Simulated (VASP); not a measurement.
# PbS (Fm-3m) in VASP: further runs

PbS is run at these levels: PBE, LDA; tasks: G0W0 quasiparticle levels.

Everything below comes from runs of VASP 6.6.1. Logs are shortened: lines on timing, memory, paths and dates and some standing lists are left out, and cuts for length are marked.

**1. The cell of the first run**

Symmetry: Fm-3m, No. 225, cubic system. Conventional cell: a = 5.974 Å, b = 5.974 Å, c = 5.974 Å, α = 90.00°, β = 90.00°, γ = 90.00°. Within 3.9 Å of Pb (site symmetry m-3m) lie 6 S at 2.99 Å. Within 3.9 Å of S (site symmetry m-3m) lie 6 Pb at 2.99 Å.

**2. G0W0 quasiparticle levels, PBE**

File POSCAR:

```
PbS
1.0
    0.0000000000      2.9872326911      2.9872326911
    2.9872326911      0.0000000000      2.9872326911
    2.9872326911      2.9872326911      0.0000000000
Pb S
1 1
Direct
    0.0000000000      0.0000000000      0.0000000000
    0.5000000000      0.5000000000      0.5000000000
```

File INCAR.step1:

```
PREC = Accurate ; ENCUT = 500
EDIFF = 1E-8 ; ISMEAR = 0
SIGMA = 0.01 ; LREAL = F
LASPH = T ; NELM = 60
ALGO = Normal ; LWAVE = T
LCHARG = F ; GGA = PE
```

File INCAR.step2:

```
PREC = Accurate ; ENCUT = 500
EDIFF = 1E-8 ; ISMEAR = 0
SIGMA = 0.01 ; LREAL = F
LASPH = T ; NELM = 1
ALGO = Exact ; LWAVE = T
LCHARG = F ; GGA = PE
NBANDS = 81 ; LOPTICS = T
ISTART = 1
```

File INCAR.step3:

```
PREC = Accurate ; ENCUT = 500
EDIFF = 1E-8 ; ISMEAR = 0
SIGMA = 0.01 ; LREAL = F
LASPH = T ; ALGO = EVGW0
LWAVE = F ; LCHARG = F
GGA = PE ; NELMGW = 1
NBANDS = 81 ; ENCUTGW = 60.0
NOMEGA = 48 ; PRECFOCK = Fast
ISTART = 1 ; NBANDSGW = 19
```

File KPOINTS:

```
regular mesh
0
Gamma
  4 4 4
```

Potentials or basis: VASP PAW PBE potentials, release 64 (Pb_d_GW, S_GW).

Run with:

```bash
$ cat potpaw_PBE.64/Pb_d_GW/POTCAR potpaw_PBE.64/S_GW/POTCAR > POTCAR
$ cp INCAR.step1 INCAR
$ mpirun -np 1 vasp_std > vasp.out
$ cp INCAR.step2 INCAR
$ mpirun -np 1 vasp_std > vasp.out
$ cp INCAR.step3 INCAR
$ mpirun -np 1 vasp_std > vasp.out
```

OUTCAR:

```text
PREC = Accurate
   ENCUT = 500
   EDIFF = 1E-8
   ISMEAR = 0
   LREAL = F
   LASPH = T
   GGA = PE
   NELMGW = 1
   ENCUTGW = 60.0
   PRECFOCK = Fast
   ISTART = 1

 ion  position               nearest neighbor table
   1  0.000  0.000  0.000-
   2  0.500  0.500  0.500-

  LATTYP: Found a face centered cubic cell.
 ALAT       =     5.9744653822

  Lattice vectors:

 A1 = (   0.0000000000,   2.9872326911,   2.9872326911)
 A2 = (   2.9872326911,   0.0000000000,   2.9872326911)
 A3 = (   2.9872326911,   2.9872326911,   0.0000000000)

Analysis of symmetry for initial positions (statically):
=====================================================================
 Subroutine PRICEL returns:
 Original cell was already a primitive cell.

 Routine SETGRP: Setting up the symmetry group for a
 face centered cubic supercell.

 Subroutine GETGRP returns: Found 48 space group operations
 (whereof 48 operations were pure point group operations)
 out of a pool of 48 trial point group operations.

The static configuration has the point symmetry O_h .

Analysis of symmetry for dynamics (positions and initial velocities):
=====================================================================
 Subroutine PRICEL returns:
 Original cell was already a primitive cell.

 Routine SETGRP: Setting up the symmetry group for a
 face centered cubic supercell.

 Subroutine GETGRP returns: Found 48 space group operations
 (whereof 48 operations were pure point group operations)
 out of a pool of 48 trial point group operations.

The dynamic configuration has the point symmetry O_h .

 Subroutine INISYM returns: Found 48 space group operations
 (whereof 48 operations are pure point group operations),
 and found     1 'primitive' translations

----------------------------------------------------------------------------------------

                                     Primitive cell

  volume of cell :      53.3135

  direct lattice vectors                    reciprocal lattice vectors
     0.000000000  2.987232691  2.987232691    -0.167378993  0.167378993  0.167378993
     2.987232691  0.000000000  2.987232691     0.167378993 -0.167378993  0.167378993
     2.987232691  2.987232691  0.000000000     0.167378993  0.167378993 -0.167378993

  length of vectors
     4.224584986  4.224584986  4.224584986     0.289908920  0.289908920  0.289908920

  position of ions in fractional coordinates (direct lattice)
     0.000000000  0.000000000  0.000000000
     0.500000000  0.500000000  0.500000000

  ion indices of the primitive-cell ions
   primitive index   ion index
                 1           1
                 2           2

----------------------------------------------------------------------------------------

 KPOINTS: regular mesh

Automatic generation of k-mesh.
 Grid dimensions read from file:
 generate k-points for:    4    4    4

 Generating k-lattice:

  Cartesian coordinates                     Fractional coordinates (reciprocal lattice)
    -0.041844748  0.041844748  0.041844748     0.250000000  0.000000000  0.000000000
     0.041844748 -0.041844748  0.041844748     0.000000000  0.250000000  0.000000000
     0.041844748  0.041844748 -0.041844748     0.000000000  0.000000000  0.250000000

  Length of vectors
     0.072477230  0.072477230  0.072477230

  Shift w.r.t. Gamma in fractional coordinates (k-lattice)
     0.000000000  0.000000000  0.000000000

 Subroutine IBZKPT returns following result:
 ===========================================

 Found      8 irreducible k-points:

 Following reciprocal coordinates:
            Coordinates               Weight
  0.000000  0.000000  0.000000      1.000000
  0.250000  0.000000  0.000000      8.000000
  0.500000  0.000000  0.000000      4.000000
  0.250000  0.250000  0.000000      6.000000
  0.500000  0.250000  0.000000     24.000000
 -0.250000  0.250000  0.000000     12.000000
  0.500000  0.500000  0.000000      3.000000
 -0.250000  0.500000  0.250000      6.000000
   k-points           NKPTS =      8   k-points in BZ     NKDIM =     64   number of bands    NBANDS=     81
   number of dos      NEDOS =    301   number of ions     NIONS =      2
   total plane-waves  NPLWV =  32768
   dimension x,y,z NGX =    32 NGY =   32 NGZ =   32
   dimension x,y,z NGXF=    64 NGYF=   64 NGZF=   64
   ions per type =               1   1
   NGX,Y,Z   is equivalent  to a cutoff of  12.59, 12.59, 12.59 a.u.
   NGXF,Y,Z  is equivalent  to a cutoff of  25.19, 25.19, 25.19 a.u.
 SYSTEM =  unknown system
   PREC   = accura    normal or accurate (medium, high low for compatibility)
   ISTART =      1    job   : 0-new  1-cont  2-samecut
   ICHARG =      0    charge: 1-file 2-atom 10-const
   ISPIN  =      1    spin polarized calculation?
   LNONCOLLINEAR =      F non collinear calculations
   LSORBIT =      F    spin-orbit coupling
   LASPH  =      T    aspherical Exc in radial PAW
   ENCUT  =  500.0 eV  36.75 Ry    6.06 a.u.   7.70  7.70  7.70*2*pi/ulx,y,z
   NELM   =     60;   NELMIN=  2; NELMDL=  0     # of ELM steps
   EDIFF  = 0.1E-07   stopping-criterion for ELM
   LREAL  =      F    real-space projection
   EDIFFG = 0.1E-06   stopping-criterion for IOM
   NSW    =      0    number of steps for IOM
   IBRION =     -1    ionic relax: 0-MD 1-quasi-New 2-CG
   NFREE  =      0    steps in history (QN), initial steepest desc. (CG)
   ISIF   =      0    stress and relaxation
   ISYM   =      3    0-nonsym 1-usesym 2-fastsym
   POTIM  = 0.5000    time-step for ionic-motion
   TEBEG  =    0.0;   TEEND  =   0.0 temperature during run
   PSTRESS=    0.0 pullay stress
   NELECT =      22.0000    total number of electrons
   NUPDOWN=      -1.0000    fix difference up-down
   EMIN   =  10.00;   EMAX   =-10.00  energy-range for DOS
   EFERMI =   0.00;   METHOD = LEGACY
   ISMEAR =     0;   SIGMA  =   0.01  broadening in eV -4-tet -1-fermi 0-gaus
   EFERMI_NEDOS =   21; number of points for ismear=-14 and -15
   IALGO  =     38    algorithm
   IMIX   =      4    mixing-type and parameters
     AMIX     =   0.40;   BMIX     =  1.00
     AMIX_MAG =   1.60;   BMIX_MAG =  1.00
  volume/ion in A,a.u.               =      26.66       179.89
  Fermi-wavevector in a.u.,A,eV,Ry     =   1.218812  2.303220 20.211487  1.485502
  Thomas-Fermi vector in A             =   2.354085
   LORBIT       =      0    0 simple, 1 ext, 2 COOP (PROOUT), +10 PAW based schemes
   GGA     = PE    functional components
   LHFCALC =     T    Hartree Fock is set to
   PRECFOCK=fast      Normal, Fast or Accurate (Low or Medium for compatibility)
   ENCUT4O =  -1.0   cutoff for four orbital integrals eV
   NKREDX  =     1    reduce k-point grid by
   NKREDY  =     1    reduce k-point grid by
   NKREDZ  =     1    reduce k-point grid by
   AEXX    =    1.0000 exact exchange contribution
   HFSCREEN=    0.0000 screening length (either q_TF or 0.3 A-1)
   HFSCREENC=   0.0000 screening length for correlation (either q_TF or 0.3 A-1)
   ENCUTFOCK=  -1.0 apply spherical cutoff to Coloumb kernel
   IVDW    =     0    specifies the selected vdW correction
   LEPSILON=     F    determine dielectric tensor
   LRPA    =     F    only Hartree local field effects (RPA)
   LRPAFORCE           =     F    calculate RPA forces
   ENCUTGW             =  60.0    cutoff for response function in eV
   ENCUTGWSOFT         =  48.0    soft cutoff for Coulomb kernel in GW response function in eV
   ENCUTLF             =  -1.0    cutoff for local field effects
   NELMGW              =     1    number of iterations in solving QP/BSE equation
   NELMHF              =     1    number of iterations in the inner HF iteration
   NKREDLFX            =     1    NKREDLFY  =   1   NKREDLFZ  =   1
 non-spin polarized calculation
 Gauss-broadening in eV      SIGMA  =   0.01
  energy-cutoff  :      500.00
  volume of cell :       53.31
 maximum number of plane-waves:      1363
 NGX is ok and might be reduce to    32
  NGX = 18; NGY = 18; NGZ = 18
   NGX = 15   NGY = 15   NGZ = 15
 maximum number of plane-waves:        64
 NGX is ok and might be reduce to    14

 QP shifts <psi_nk| G(iteration)W_0 |psi_nk>: iteration 1
 for sc-GW calculations column KS-energies equals QP-energies in previous step
 and V_xc(KS)=  KS-energies - (<T + V_ion + V_H > + <T+V_H+V_ion>^1  + <V_x>^1)

 k-point   1 :       0.0000    0.0000    0.0000
  band No.  KS-energies  QP-energies   sigma(KS)   V_xc(KS)     V^pw_x(r,r')   Z            occupation Imag(sigma)

      1    -135.8808    -163.6435     -29.6689       5.4447     -36.1677       0.7907       2.0000       1.1702
      2     -13.2055     -21.9080     -20.6266      -9.8437     -25.2272       0.8071       2.0000       1.0807
      3     -13.2055     -21.9080     -20.6266      -9.8437     -25.2272       0.8071       2.0000       1.0807
      4     -13.2055     -21.9080     -20.6266      -9.8437     -25.2272       0.8071       2.0000       1.0807
      5     -13.1885     -21.9025     -20.6820      -9.8819     -25.3337       0.8068       2.0000       1.1034
      6     -13.1885     -21.9025     -20.6820      -9.8819     -25.3337       0.8068       2.0000       1.1034
[... 11 lines left out ...]
     18      12.2552      12.5857      -6.0401      -6.4300      -1.7161       0.8476       0.0000      -0.9106
     19      12.6142      13.3441      -9.1302      -9.9973      -5.1019       0.8417       0.0000      -0.8703

 k-point   2 :       0.2500    0.0000    0.0000
  band No.  KS-energies  QP-energies   sigma(KS)   V_xc(KS)     V^pw_x(r,r')   Z            occupation Imag(sigma)

      1    -135.8807    -163.6511     -29.6689       5.4453     -36.1677       0.7909       2.0000       1.1702
      2     -13.2072     -21.9155     -20.6475      -9.8670     -25.2845       0.8078       2.0000       1.1039
      3     -13.2072     -21.9155     -20.6475      -9.8670     -25.2845       0.8078       2.0000       1.1039
      4     -13.2034     -21.9081     -20.6252      -9.8432     -25.2268       0.8073       2.0000       1.0828
      5     -13.1797     -21.9021     -20.6751      -9.8651     -25.2968       0.8069       2.0000       1.0890
      6     -13.1797     -21.9021     -20.6751      -9.8651     -25.2968       0.8069       2.0000       1.0890
[... 11 lines left out ...]
     18      15.3316      15.9587      -7.5234      -8.2563      -3.0381       0.8557       0.0000      -1.1592
     19      15.5553      16.5782      -9.2382     -10.4396      -4.6583       0.8514       0.0000      -1.2392

 k-point   3 :       0.5000    0.0000    0.0000
  band No.  KS-energies  QP-energies   sigma(KS)   V_xc(KS)     V^pw_x(r,r')   Z            occupation Imag(sigma)

      1    -135.8807    -163.6637     -29.6688       5.4457     -36.1676       0.7912       2.0000       1.1702
      2     -13.2201     -21.9236     -20.6394      -9.8730     -25.2908       0.8084       2.0000       1.1192
      3     -13.2201     -21.9236     -20.6394      -9.8730     -25.2908       0.8084       2.0000       1.1192
      4     -13.2021     -21.9043     -20.6211      -9.8423     -25.2243       0.8073       2.0000       1.0860
      5     -13.1595     -21.8949     -20.6973      -9.8658     -25.3109       0.8065       2.0000       1.0829
      6     -13.1595     -21.8949     -20.6973      -9.8658     -25.3109       0.8065       2.0000       1.0829
[... 11 lines left out ...]
     18      13.9901      14.9302      -8.4051      -9.5178      -4.0590       0.8448       0.0000      -1.0338
     19      16.0083      16.4716      -7.8257      -8.3669      -3.1276       0.8560       0.0000      -1.2643

 k-point   4 :       0.2500    0.2500    0.0000
  band No.  KS-energies  QP-energies   sigma(KS)   V_xc(KS)     V^pw_x(r,r')   Z            occupation Imag(sigma)
[... 64 lines left out ...]
     18      14.1664      15.0219      -8.6073      -9.6205      -4.1854       0.8443       0.0000      -1.0320
     19      15.1645      16.0532      -8.6503      -9.7038      -4.0168       0.8436       0.0000      -1.1997

 k-point   7 :       0.5000    0.5000    0.0000
  band No.  KS-energies  QP-energies   sigma(KS)   V_xc(KS)     V^pw_x(r,r')   Z            occupation Imag(sigma)

      1    -135.8808    -163.6452     -29.6688       5.4450     -36.1677       0.7907       2.0000       1.1702
      2     -13.3287     -21.7316     -20.3719      -9.9696     -25.1820       0.8078       2.0000       1.2370
      3     -13.2289     -21.9125     -20.5879      -9.8340     -25.1903       0.8075       2.0000       1.0864
      4     -13.1646     -21.8980     -20.7127      -9.8874     -25.3639       0.8068       2.0000       1.1016
      5     -13.1490     -21.8899     -20.7009      -9.8585     -25.2996       0.8062       2.0000       1.0735
      6     -13.1490     -21.8899     -20.7009      -9.8585     -25.2996       0.8062       2.0000       1.0735
[... 11 lines left out ...]
     18      15.6596      17.0560      -8.9043     -10.5681      -4.1854       0.8393       0.0000      -1.2111
     19      15.8223      16.5181      -8.5111      -9.3244      -3.9859       0.8557       0.0000      -1.1486

 k-point   8 :      -0.2500    0.5000    0.2500
  band No.  KS-energies  QP-energies   sigma(KS)   V_xc(KS)     V^pw_x(r,r')   Z            occupation Imag(sigma)

      1    -135.8807    -163.6660     -29.6688       5.4459     -36.1676       0.7913       2.0000       1.1702
      2     -13.2882     -21.7737     -20.4539      -9.9505     -25.2262       0.8079       2.0000       1.2039
      3     -13.1901     -21.9025     -20.6423      -9.8459     -25.2430       0.8070       2.0000       1.0802
      4     -13.1901     -21.9025     -20.6423      -9.8459     -25.2430       0.8070       2.0000       1.0802
      5     -13.1869     -21.9097     -20.6886      -9.8882     -25.3499       0.8076       2.0000       1.1173
      6     -13.1490     -21.8900     -20.7008      -9.8585     -25.2997       0.8062       2.0000       1.0735
[... 11 lines left out ...]
     18      15.6501      17.0664      -8.8903     -10.5785      -4.1733       0.8389       0.0000      -1.2055
     19      16.2137      17.4507      -9.6037     -11.0630      -4.9789       0.8476       0.0000      -1.1970
```

Wall time 4.3 min (1 thread of Intel Xeon 6975P-C, shared host); peak memory 0.56 GiB.

Results:

```yaml
Band_gap_on_the_k_mesh_mean-field_level: 0.44 eV, direct
Quasiparticle_gap: 1.21 eV
Least_direct_quasiparticle_gap: 1.21 eV
```

Caveat: the k points lie up to 0.46 Å⁻¹ apart; screening cutoff and mesh are small and nothing is extrapolated, so the quasiparticle values aren't converged; spin-orbit coupling is left out, which moves the levels of the heavy elements.

(Continued in part 2 of 2.)

A closer look at the VASP input:

The output of one of the VASP runs behind these results (PbS, GW on PBE, 4×4×4 mesh) holds a warning:

```
Automatic setting of frequency mesh for GW failed. Frequency mesh
properly not suitable for determining QP energies. Consider
increasing number of kpoints.
```

The frequency grid, with NOMEGA = 48 and OMEGAMAX left to VASP, is too coarse for a Kohn–Sham gap of 0.44 eV. The warning speaks of k-points, but it appears when OMEGAMAX/NOMEGA is more than about half the Kohn–Sham gap, and a denser frequency grid ends it on the same k mesh.

The run was repeated with these lines in the INCAR, all else as before:

```
NOMEGA = 160
OMEGAMAX = 30
```

The warning no longer appears. A third run, with NOMEGA = 256, tests whether that is enough.

|  | first run | second run | third run |
| --- | --- | --- | --- |
| quasiparticle gap (eV) | 1.21 | 0.53 | 0.51 |

The coarse grid made the gap 0.68 eV wider than the second run's. Refining further moves it by only 0.02 eV, so about 0.51 eV is the value to keep from these settings. The k mesh, the bands and the response cutoff are unchanged, so this says nothing about their convergence.

All runs used VASP 6.6.1, the later ones in a build with local bug fixes that don't change this comparison. The second took 259 s on one core of an Intel Xeon Platinum 8375C, on a shared host.
